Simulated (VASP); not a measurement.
Here is a VASP 6.6.1 calculation.

The input INCAR:

```
SYSTEM = Pt
  PREC = Accurate
  ENCUT = 200
  EDIFF = 1E-7
  ISMEAR = 0
  SIGMA = 0.1
  LREAL = .False.
  LASPH = .True.
  NELM = 60
  ALGO = Normal
  ISIF = 2
  LWAVE = .False.
  LCHARG = .False.
  GGA = PE
```

Contents of KPOINTS:

```
regular mesh
0
Gamma
  14 14 14
  0 0 0
```

File POSCAR:

```
Pt
1.0
    0.0000000000      1.9609000000      1.9609000000
    1.9609000000      0.0000000000      1.9609000000
    1.9609000000      1.9609000000      0.0000000000
Pt
1
Direct
    0.0000000000      0.0000000000      0.0000000000
```

Potentials or basis: VASP PAW PBE potentials, recommended.

Run with:

```console
$ cat potpaw_PBE.64/Pt/POTCAR > POTCAR
$ mpirun -np 1 vasp_std > vasp.out
```

(1) Estimate the pressure.

(2) What does it give for the band gap on the k mesh?

Answers

(1) -19.2 GPa.

(2) none (metal or under the smearing width).

Caveat: so large a pressure means that the cell lies far from this level's equilibrium, or that cutoff or potentials fall short.

Timing: the PBE single point behind this took 12 s of wall time on one MPI rank of Intel Xeon Platinum 8559C (Emerald Rapids). The host was shared with other jobs, which can slow a run.

Follow-up:

A setting needs another look in the VASP run above. ENCUT = 200 eV lies below the default cutoff (ENMAX) of the Pt potential. An incomplete basis shows most in the stress, where it acts as a false pressure (Pulay stress), and so also in a relaxed cell. The usual choice for stresses is about 1.3 times the largest ENMAX.

So the calculation was run again with this line in the INCAR, and nothing else changed:

```
ENCUT = 300
```

|  | first run | second run |
| --- | --- | --- |
| pressure (GPa) | -19.20 | 8.66 |

With the change the pressure rises by 27.86 GPa. As far as this setting goes, the second run's values are the better ones. The other settings and the input cell are as before, and weren't tested. The first pressure is no guide to how far the cell lies from equilibrium.

Both runs used VASP 6.6.1, the later one in a build with local bug fixes that don't change this comparison. The second took 2 s on one core of an Intel Xeon 6975P-C, on a shared host.
